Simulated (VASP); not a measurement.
Write the native input for VASP 6.6.1 that does the following.

```
Task                   : relaxation of cell and atoms
Functional             : PBE
Potentials or basis    : VASP PAW PBE potentials, release 64 (Al, Ga_d, N)
Cutoff                 : 520 eV
k mesh                 : 5 × 3 × 4
Occupations            : gaussian, width 0.05 eV
Spin                   : no spin polarisation
Further INCAR settings : PREC = Normal; LREAL = Auto; ALGO = Fast; EDIFF = 1e-05; ISYM = 0; IBRION = 2; EDIFFG = -0.03; NSW = 110; ISIF = 3
```

The structure of AlGaN2 lies in POSCAR:

```
AlGaN2
1.0
    3.1239718400      0.0160937100     -0.0265521700
    0.0278216200      5.4065277700      0.0303102800
   -0.0430269500      0.0284121800      5.0302647300
Al Ga N
2 2 4
Direct
    0.9583008800      0.8336914400      0.5260958500
    0.0269249700      0.1737954000      0.9772256200
    0.5235439000      0.3840430300      0.4966887900
    0.4680481500      0.6628033500      0.0045387200
    0.0718935900      0.1902409100      0.3659057200
    0.4452474800      0.6196106600      0.3532197000
    0.0535000100      0.8514314800      0.9009025700
    0.4834268300      0.3712753000      0.9258857900
```

The cell was built by a generator and needn't be a form met in nature.

These files were run (other wordings do the same):

INCAR

```
SYSTEM = AlGaN2
ALGO = Fast
EDIFF = 1E-5
EDIFFG = -0.03
ENCUT = 520
GGA = PE
IBRION = 2
ISIF = 3
ISMEAR = 0
ISYM = 0
LASPH = .True.
LCHARG = .False.
LREAL = Auto
LWAVE = .False.
NELM = 80
NSW = 110
PREC = Normal
SIGMA = 0.05
```

KPOINTS

```
k-points
0
Gamma
  5 3 4
  0 0 0
```

Potentials or basis: VASP PAW PBE potentials, release 64 (Al, Ga_d, N).

Launch:

```bash
$ cat potpaw_PBE.64/Al/POTCAR potpaw_PBE.64/Ga_d/POTCAR potpaw_PBE.64/N/POTCAR > POTCAR
$ mpirun -np 1 vasp_std > vasp.out
```

It gave:

```yaml
Relaxed_volume: 11.19 Å³/atom
Relaxed_cell: a = 3.175 Å, b = 5.482 Å, c = 5.142 Å, α = 89.99°, β = 90.02°, γ = 90.00°
Space_group_after_relaxing_to_0.05_Å: Pmc2_1 (No. 26)
Energy_gained_by_relaxing: 966.6 meV/atom
Ionic_steps: 29
Pressure_after_relaxing: 0.1 GPa
Largest_force_after_relaxing: 0.027 eV/Å
Band_gap_on_the_k_mesh: 2.85 eV, direct
```

Run time: 8.3 min on 1 thread of AMD EPYC 9R45 96-Core Processor (Zen 5) (shared host), peak memory 0.15 GiB.

Follow-up:

The output of the VASP run above holds a warning:

```
You have a (more or less) 'small supercell' and for smaller cells
it is recommended to use the reciprocal-space projection scheme!
The real-space optimization is not efficient for small cells and it
is also less accurate ...
Therefore, set LREAL=.FALSE. in the INCAR file.
```

LREAL = Auto evaluates the projectors on a real-space grid. That approximation is meant to save time in large cells, and LREAL = .FALSE. avoids its error.

The run was repeated with this line in the INCAR, and nothing else changed:

```
LREAL = .FALSE.
```

The warning no longer appears.

|  | first run | second run |
| --- | --- | --- |
| relaxed volume per atom (Å³) | 11.19 | 11.19 |
| relaxed length of the first cell vector (Å) | 3.175 | 3.175 |
| relaxed length of the second cell vector (Å) | 5.482 | 5.483 |
| relaxed length of the third cell vector (Å) | 5.142 | 5.142 |
| gap on the k mesh (eV) | 2.85 | 2.85 |

Here the values hardly move, which could only be known by checking.

Both runs used VASP 6.6.1, the later one in a build with local bug fixes. The second took 13 min on one core of an Intel Xeon Platinum 8375C, on a shared host.
